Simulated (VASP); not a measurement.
Write the native input for VASP 6.6.1 that does the following.

```
Task                            : G0W0 quasiparticle levels
Functional                      : LDA
Potentials or basis             : VASP PAW LDA potentials, release 64 (Sn_d_GW, Se_GW)
Cutoff                          : 500 eV
k mesh                          : 6 × 6 × 2
Occupations                     : gaussian, width 0.01 eV
Spin                            : no spin polarisation
Dipole correction               : no
GW scheme                       : G0W0
GW iterations                   : 1
Cutoff of the response function : 60
Frequency points                : 48
Empty bands                     : 30
Further INCAR settings          : ALGO = EVGW0; EDIFF = 1e-08; NBANDS = 43
```

SnSe2:

```
Sn Se
1.0
     3.82515    0.00000    0.00000
    -1.91257    3.31268    0.00000
     0.00000    0.00000    6.22708
Sn Se
1 2
Direct
  0.00000 0.00000 0.00000
  0.33333 0.66667 0.25308
  0.66667 0.33333 0.74692
```

These files were run (other wordings do the same):

POSCAR

```
SnSe2
1.0
    3.8251493193      0.0000000000      0.0000000000
   -1.9125746596      3.3126764838      0.0000000000
    0.0000000000      0.0000000000      6.2270792392
Sn Se
1 2
Direct
    0.0000000000      0.0000000000      0.0000000000
    0.3333333333      0.6666666667      0.2530782152
    0.6666666667      0.3333333333      0.7469217848
```

INCAR.step1

```
SYSTEM = SnSe2
PREC     = Accurate       ! precision mode
ENCUT    = 500            ! plane-wave cutoff, eV
EDIFF    = 1E-8           ! SCF threshold, eV
ISMEAR   = 0              ! smearing method
SIGMA    = 0.01           ! smearing width, eV
LREAL    = .False.        ! projectors in reciprocal space
LASPH    = .True.         ! aspherical terms in the spheres
NELM     = 100            ! most SCF steps
ALGO     = Normal         ! electronic algorithm
LWAVE    = .True.         ! write WAVECAR
LCHARG   = .False.        ! write CHGCAR
```

INCAR.step2

```
SYSTEM = SnSe2
PREC     = Accurate       ! precision mode
ENCUT    = 500            ! plane-wave cutoff, eV
EDIFF    = 1E-8           ! SCF threshold, eV
ISMEAR   = 0              ! smearing method
SIGMA    = 0.01           ! smearing width, eV
LREAL    = .False.        ! projectors in reciprocal space
LASPH    = .True.         ! aspherical terms in the spheres
NELM     = 1              ! most SCF steps
ALGO     = Exact          ! electronic algorithm
LWAVE    = .True.         ! write WAVECAR
LCHARG   = .False.        ! write CHGCAR
NBANDS   = 43             ! bands
LOPTICS  = .True.         ! frequency-dependent dielectric function
ISTART   = 1
```

INCAR.step3

```
SYSTEM = SnSe2
PREC     = Accurate       ! precision mode
ENCUT    = 500            ! plane-wave cutoff, eV
EDIFF    = 1E-8           ! SCF threshold, eV
ISMEAR   = 0              ! smearing method
SIGMA    = 0.01           ! smearing width, eV
LREAL    = .False.        ! projectors in reciprocal space
LASPH    = .True.         ! aspherical terms in the spheres
ALGO     = EVGW0          ! electronic algorithm
LWAVE    = .False.        ! write WAVECAR
LCHARG   = .False.        ! write CHGCAR
NELMGW   = 1            
NBANDS   = 43             ! bands
ENCUTGW  = 60             ! cutoff of the response function
NOMEGA   = 48             ! frequency points
PRECFOCK = Fast         
ISTART   = 1            
NBANDSGW = 21
```

KPOINTS

```
Automatic mesh
0
Gamma
  6 6 2
  0 0 0
```

Potentials or basis: VASP PAW LDA potentials, release 64 (Sn_d_GW, Se_GW).

The run is started by

```console
$ cat potpaw_LDA.64/Sn_d_GW/POTCAR potpaw_LDA.64/Se_GW/POTCAR > POTCAR
$ cp INCAR.step1 INCAR
$ mpirun -np 1 vasp_std > vasp.out
$ cp INCAR.step2 INCAR
$ mpirun -np 1 vasp_std > vasp.out
$ cp INCAR.step3 INCAR
$ mpirun -np 1 vasp_std > vasp.out
```

It gave:

| Quantity | Value |
| --- | --- |
| Quasiparticle gap | 1.29 eV |
| Least direct quasiparticle gap | 1.72 eV |
| Band gap of the starting levels on the mesh | 0.67 eV |
| Least direct gap of the starting levels on the mesh | 0.92 eV |

Caveat: the k points lie up to 0.50 Å⁻¹ apart; screening cutoff and mesh are small and nothing is extrapolated, so the quasiparticle values aren't converged; spin-orbit coupling is left out, which moves the levels of the heavy elements.

It took 14 min on 1 thread of Intel Xeon 8259CL, on a shared host, peak memory 1.5 GiB.

A second look at the settings:

There is a warning in the output of the VASP run above:

```
Automatic setting of frequency mesh for GW failed. Frequency mesh
properly not suitable for determining QP energies. Consider
increasing number of kpoints.
```

The frequency grid, with NOMEGA = 48 and OMEGAMAX left to VASP, is too coarse for a Kohn–Sham gap of 0.67 eV. The warning speaks of k-points, but it appears when OMEGAMAX/NOMEGA is more than about half the Kohn–Sham gap, and a denser frequency grid ends it on the same k mesh.

So the calculation was run again with these lines in the INCAR, and nothing else changed:

```
NOMEGA = 112
OMEGAMAX = 30
```

The warning no longer appears. A third run, with NOMEGA = 208, tests whether that is enough.

|  | first run | second run | third run |
| --- | --- | --- | --- |
| quasiparticle gap (eV) | 1.29 | 1.26 | 1.24 |
| least direct quasiparticle gap (eV) | 1.72 | 1.70 | 1.67 |

Here the coarse grid did little harm: the three values of the gap lie within 0.05 eV, and those of the direct gap within 0.05 eV. That could only be known by checking. The k mesh, the bands and the response cutoff are unchanged, so this says nothing about their convergence.

All runs used VASP 6.6.1, the later ones in a build with local bug fixes that don't change this comparison. The second took 10 min on one core of an Intel Xeon Platinum 8375C, on a shared host.
